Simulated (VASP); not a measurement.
# TaN (Fm-3m) in VASP: elastic constants with LDA

Aim: the elastic constants of TaN with LDA.

All numbers are computed with VASP 6.6.1; they aren't measurements. Logs are shortened: lines on timing, memory, paths and dates and some standing lists are left out, and cuts for length are marked.

**1. Starting point**

Symmetry: Fm-3m, No. 225, cubic system. The conventional cell has a = 4.423 Å, b = 4.423 Å, c = 4.423 Å, α = 90.00°, β = 90.00°, γ = 90.00°. Around Ta (site symmetry m-3m) lie 6 N at 2.21 Å. Around N (site symmetry m-3m) lie 6 Ta at 2.21 Å.

The cell comes from a database or a generator and needn't be the stable form of this composition.

**2. Elastic constants, LDA**

File POSCAR:

```
TaN
1.0
    0.0000000000      2.2113230000      2.2113230000
    2.2113230000      0.0000000000      2.2113230000
    2.2113230000      2.2113230000      0.0000000000
Ta N
1 1
Direct
    0.5000000000      0.5000000000      0.5000000000
    0.0000000000      0.0000000000      0.0000000000
```

File INCAR.step1:

```
  PREC = Accurate
  ENCUT = 600
  EDIFF = 1E-8
  ISMEAR = 0
  SIGMA = 0.1
  LREAL = F
  LASPH = T
  NELM = 100
  ALGO = Normal
  ISIF = 3
  LWAVE = F
  LCHARG = F
  GGA = CA
  IBRION = 2
  NSW = 40
  EDIFFG = -0.002
```

File INCAR.step2:

```
  PREC = Accurate
  ENCUT = 600
  EDIFF = 1E-8
  ISMEAR = 0
  SIGMA = 0.1
  LREAL = F
  LASPH = T
  NELM = 100
  ALGO = Normal
  ISIF = 3
  LWAVE = F
  LCHARG = F
  GGA = CA
  IBRION = 6
  NFREE = 2
  POTIM = 0.015
  NSW = 1
```

File KPOINTS:

```
Automatic mesh
0
Gamma
  8 8 8
```

Potentials or basis: VASP PAW LDA potentials, release 64 (Ta_pv, N).

Launch:

```bash
cat potpaw_LDA.64/Ta_pv/POTCAR potpaw_LDA.64/N/POTCAR > POTCAR
cp INCAR.step1 INCAR
mpirun -np 1 vasp_std > vasp.out
cp CONTCAR POSCAR
cp INCAR.step2 INCAR
mpirun -np 1 vasp_std > vasp.out
```

OUTCAR:

```text
PREC = Accurate
   ENCUT = 600
   EDIFF = 1E-8
   ISMEAR = 0
   LREAL = F
   LASPH = T
   NELM = 100
   ISIF = 3
   GGA = CA
   IBRION = 6
   NFREE = 2
   POTIM = 0.015
   NSW = 1

 ion  position               nearest neighbor table
   1  0.500  0.500  0.500-   2 2.18   2 2.18   2 2.18   2 2.18   2 2.18   2 2.18
   2  0.000  0.000  0.000-   1 2.18   1 2.18   1 2.18   1 2.18   1 2.18   1 2.18

  LATTYP: Found a face centered cubic cell.
 ALAT       =     4.3566412464

  Lattice vectors:

 A1 = (   0.0000000000,   2.1783206232,   2.1783206232)
 A2 = (   2.1783206232,   0.0000000000,   2.1783206232)
 A3 = (   2.1783206232,   2.1783206232,   0.0000000000)

Analysis of symmetry for initial positions (statically):
=====================================================================
 Subroutine PRICEL returns:
 Original cell was already a primitive cell.

 Routine SETGRP: Setting up the symmetry group for a
 face centered cubic supercell.

 Subroutine GETGRP returns: Found 48 space group operations
 (whereof 48 operations were pure point group operations)
 out of a pool of 48 trial point group operations.

The static configuration has the point symmetry O_h .

Analysis of symmetry for dynamics (positions and initial velocities):
=====================================================================
 Subroutine PRICEL returns:
 Original cell was already a primitive cell.

 Routine SETGRP: Setting up the symmetry group for a
 face centered cubic supercell.

 Subroutine GETGRP returns: Found 48 space group operations
 (whereof 48 operations were pure point group operations)
 out of a pool of 48 trial point group operations.

The dynamic configuration has the point symmetry O_h .

 Subroutine INISYM returns: Found 48 space group operations
 (whereof 48 operations are pure point group operations),
 and found     1 'primitive' translations

----------------------------------------------------------------------------------------

                                     Primitive cell

  volume of cell :      20.6726

  direct lattice vectors                    reciprocal lattice vectors
     0.000000000  2.178320623  2.178320623    -0.229534622  0.229534622  0.229534622
     2.178320623  0.000000000  2.178320623     0.229534622 -0.229534622  0.229534622
     2.178320623  2.178320623  0.000000000     0.229534622  0.229534622 -0.229534622

  length of vectors
     3.080610569  3.080610569  3.080610569     0.397565627  0.397565627  0.397565627

  position of ions in fractional coordinates (direct lattice)
     0.500000000  0.500000000  0.500000000
     0.000000000  0.000000000  0.000000000

  ion indices of the primitive-cell ions
   primitive index   ion index
                 1           1
                 2           2

----------------------------------------------------------------------------------------

 KPOINTS: Automatic mesh

Automatic generation of k-mesh.
 Grid dimensions read from file:
 generate k-points for:    8    8    8

 Generating k-lattice:

  Cartesian coordinates                     Fractional coordinates (reciprocal lattice)
    -0.028691828  0.028691828  0.028691828     0.125000000  0.000000000  0.000000000
     0.028691828 -0.028691828  0.028691828     0.000000000  0.125000000  0.000000000
     0.028691828  0.028691828 -0.028691828     0.000000000  0.000000000  0.125000000

  Length of vectors
     0.049695703  0.049695703  0.049695703

  Shift w.r.t. Gamma in fractional coordinates (k-lattice)
[... 108 lines left out ...]
  Direction    XX          YY          ZZ          XY          YZ          ZX
  --------------------------------------------------------------------------------------
  -------------------------------------------------------------------------------------
  Total        0.0030204      0.0030204      0.0030204      0.0000000      0.0000000      0.0000000
  in kB        0.2340844      0.2340844      0.2340844      0.0000000      0.0000000      0.0000000
  external PRESSURE =       0.2340844 kB  Pullay stress =       0.0000000 kB
[... 89 lines left out ...]
  FREE ENERGIE OF THE ION-ELECTRON SYSTEM (eV)
  ---------------------------------------------------
  free  energy   TOTEN  =       -24.1142630034 eV

  energy  without entropy=      -24.1109198731  energy(sigma->0) =      -24.11259144

[... ionic steps 4 to 14 ...]

--------------------------------------- Ionic step       15  -------------------------------------------

 number of electron      16.0000000 magnetization

------------------------ aborting loop because EDIFF is reached ----------------------------------------
[... 67 lines left out ...]
--------------------------------------- Ionic step       17  -------------------------------------------

 number of electron      16.0000001 magnetization

 Free energy of the ion-electron system (eV)
  ---------------------------------------------------
  ext. energy  EPLUGINS =         0.00000000
  ---------------------------------------------------
  free energy    TOTEN  =       -24.12532755 eV

  energy without entropy =      -24.12222458  energy(sigma->0) =      -24.12377607

 E-fermi :   9.7744     XC(G=0): -13.8136

 val. band max:        9.7408663297   @ k =   0.0000   0.0000   0.0000
 cond. band min:       9.9470555009   @ k =  -0.3750   0.2500   0.1250
 fundamental gap:      0.2061891713
 Fermi energy:         9.7743872651

 k-point     1 :       0.0000    0.0000    0.0000
  band No.  band energies     occupation
      1     -25.7736      2.00000
      2     -25.7731      2.00000
      3     -25.7731      2.00000
      4      -9.1110      2.00000
      5       5.8737      2.00000
      6       5.8737      2.00000
      7       5.8755      2.00000
      8       7.5156      2.00000
      9       7.5236      2.00000
     10       7.5236      2.00000
     11       9.7333      1.43927
     12       9.7409      1.36454
[... 331 lines left out ...]
 k-point    24 :      -0.3750    0.2500    0.1250
  band No.  band energies     occupation
      1     -26.5913      2.00000
      2     -26.1127      2.00000
      3     -25.9491      2.00000
      4      -6.5028      2.00000
      5       0.4236      2.00000
      6       2.5291      2.00000
      7       2.5678      2.00000
      8       9.9471      0.01461
      9      10.4123      0.00000
     10      12.4439      0.00000
     11      15.1667      0.00000
     12      16.3067      0.00000

 [... further k-points ...]
[... 5 lines left out ...]
  --------------------------------------------------------------------------------------
  -------------------------------------------------------------------------------------
  Total        0.0188762      0.0037809      0.0037809      0.0000000      0.0000000      0.0000000
  in kB        1.4629527      0.2930278      0.2930278      0.0000000      0.0000000      0.0000000
  external PRESSURE =       0.6830028 kB  Pullay stress =       0.0000000 kB
[... 17 lines left out ...]
  FREE ENERGIE OF THE ION-ELECTRON SYSTEM (eV)
  ---------------------------------------------------
  free  energy   TOTEN  =       -24.1253275532 eV

  energy  without entropy=      -24.1222245803  energy(sigma->0) =      -24.12377607

 INTERNAL STRAIN TENSORS FROM STRAINED CELLS
 ============================================

 INTERNAL STRAIN TENSOR FOR ION    1 for displacements in x,y,z  (eV/Angst):
          X           Y           Z          XY          YZ          ZX
  --------------------------------------------------------------------------------
  x    -0.00000    -0.00000     0.00000     0.00000     0.00000     0.00000
  y     0.00000     0.00000     0.00000    -0.00000    -0.00000    -0.00000
  z     0.00000     0.00000     0.00000    -0.00000     0.00000     0.00000

 INTERNAL STRAIN TENSORS FROM DISPLACED ATOMS
 ============================================

 INTERNAL STRAIN TENSOR FOR ION    1 for displacements in x,y,z  (eV/Angst):
          X           Y           Z          XY          YZ          ZX
  --------------------------------------------------------------------------------
  x     0.00000     0.00000     0.00000     0.00000     0.00000     0.00000
  y     0.00000     0.00000     0.00000     0.00000     0.00000     0.00000
  z     0.00000     0.00000     0.00000     0.00000     0.00000     0.00000

 INTERNAL STRAIN TENSOR FOR ION    2 for displacements in x,y,z  (eV/Angst):
          X           Y           Z          XY          YZ          ZX
  --------------------------------------------------------------------------------
  x     0.00000     0.00000     0.00000     0.00000     0.00000     0.00000
  y     0.00000     0.00000     0.00000     0.00000     0.00000     0.00000
  z     0.00000     0.00000     0.00000     0.00000     0.00000     0.00000

 Eigenvectors and eigenvalues of the dynamical matrix
 ----------------------------------------------------

   1 f  =   13.424237 THz    84.346971 2PiTHz  447.784361 cm-1    55.518160 meV
             X         Y         Z           dx          dy          dz
      2.178321  2.178321  2.178321     0.000000    0.268048    0.000000
      0.000000  0.000000  0.000000     0.000000   -0.963406    0.000000
[... 21 lines left out ...]
   6 f/i=    0.000806 THz     0.005062 2PiTHz    0.026875 cm-1     0.003332 meV
             X         Y         Z           dx          dy          dz
      2.178321  2.178321  2.178321     0.000000   -0.963406    0.000000
      0.000000  0.000000  0.000000     0.000000   -0.268048    0.000000

--------------------------------------------------------------------------------------------------------

 ELASTIC MODULI CONTR FROM IONIC RELAXATION (kBar)
 Direction    XX          YY          ZZ          XY          YZ          ZX
 --------------------------------------------------------------------------------
 XX           0.0000      0.0000      0.0000      0.0000      0.0000      0.0000
 YY           0.0000      0.0000      0.0000      0.0000      0.0000      0.0000
 ZZ           0.0000      0.0000      0.0000      0.0000      0.0000      0.0000
 XY           0.0000      0.0000      0.0000      0.0000      0.0000      0.0000
 YZ           0.0000      0.0000      0.0000      0.0000      0.0000      0.0000
 ZX           0.0000      0.0000      0.0000      0.0000      0.0000      0.0000
 --------------------------------------------------------------------------------

 TOTAL ELASTIC MODULI (kBar)
 Direction    XX          YY          ZZ          XY          YZ          ZX
 --------------------------------------------------------------------------------
 XX        7926.7031   1662.8741   1662.8741     -0.0000      0.0000     -0.0000
 YY        1662.8741   7926.7031   1662.8741      0.0000     -0.0000     -0.0000
 ZZ        1662.8741   1662.8741   7926.7031      0.0000      0.0000      0.0000
 XY          -0.0000      0.0000      0.0000    718.3141     -0.0000      0.0000
 YZ           0.0000     -0.0000      0.0000     -0.0000    718.3141      0.0000
 ZX          -0.0000     -0.0000      0.0000      0.0000      0.0000    718.3141
 --------------------------------------------------------------------------------
```

It took 4.1 min on 1 thread of Intel Xeon Platinum 8488C (Sapphire Rapids), shared host; peak memory 0.22 GiB.

Results:

- Relaxed volume: 10.34 Å³/atom
- Relaxed cell: a = 3.081 Å, b = 3.081 Å, c = 3.081 Å, α = 60.00°, β = 60.00°, γ = 60.00°
- Space group after relaxing (to 0.05 Å): Fm-3m (No. 225)
- Elastic constants C11, C12, C44: 793, 166, 72 GPa
- Voigt bulk modulus: 375 GPa
- Highest phonon frequency at Γ, LO-TO splitting left out: 448 cm⁻¹

The path:
```
step  energy change (eV)  largest force (eV/Å)  pressure (GPa)  volume (Å³)
   1              0.0000                0.0000          -15.28        21.63
   2              0.2606                0.0000           51.40        18.56
   3             -0.0473                0.0000           -0.68        20.71
   4             -0.0474                0.0000           -0.09        20.68
   5             -0.0474                0.0000            0.25        20.66
   6             -0.0474                0.0000           -0.50        20.70
   7             -0.0474                0.0000            0.00        20.67
```

Final structure:
```
Ta N
1.0
     0.00000    2.17832    2.17832
     2.17832    0.00000    2.17832
     2.17832    2.17832    0.00000
Ta N
1 1
Direct
  0.50000 0.50000 0.50000
  0.00000 0.00000 0.00000
```

Phonon frequencies in cm⁻¹ (negative: imaginary):
```csv
q point,frequencies
"(0.000, 0.000, 0.000)",0 0 0 448 448 448
```

Elastic tensor in Voigt notation (GPa, in the Cartesian axes of the cell as first typed):
```
793 166 166   0   0   0
166 793 166   0   0   0
166 166 793   0   0   0
  0   0   0  72   0   0
  0   0   0   0  72   0
  0   0   0   0   0  72
```

Clamped-ion elastic tensor (GPa):
```
793 166 166   0   0   0
166 793 166   0   0   0
166 166 793   0   0   0
  0   0   0  72   0   0
  0   0   0   0  72   0
  0   0   0   0   0  72
```

Spin-orbit coupling is left out, which matters for the levels of Ta.

Refining the calculation:

There is a warning in the output of the VASP run above:

```
Your highest band is occupied at some k-points! Unless you are
performing a calculation for an insulator or semiconductor, without
unoccupied bands, you have included TOO FEW BANDS!! Please increase
the parameter NBANDS in file INCAR to ensure that the highest band
is unoccupied at all k-points. It is always recommended to include
a few unoccupied bands to accelerate the convergence of
molecular-dynamics runs (even for insulators or semiconductors),
since the presence of unoccupied bands improves wavefunction
prediction and helps to suppress 'band-crossings'.
```

With 12 bands the highest one wasn't always empty. A run without an empty band can't tell whether further states should be occupied, and if they should, its results are off.

The run was repeated with this line in the INCAR, all else as before:

```
NBANDS = 18
```

The warning no longer appears.

|  | first run | second run |
| --- | --- | --- |
| lowest mode of the calculated cell (cm⁻¹) | 0 | 0 |
| highest mode of the calculated cell (cm⁻¹) | 448 | 448 |

Here the values hardly move, which could only be known by checking.

Both runs used VASP 6.6.1, the later one in a build with local bug fixes. The second took 5.1 min on one core of an Intel Xeon Platinum 8259CL, on a shared host.
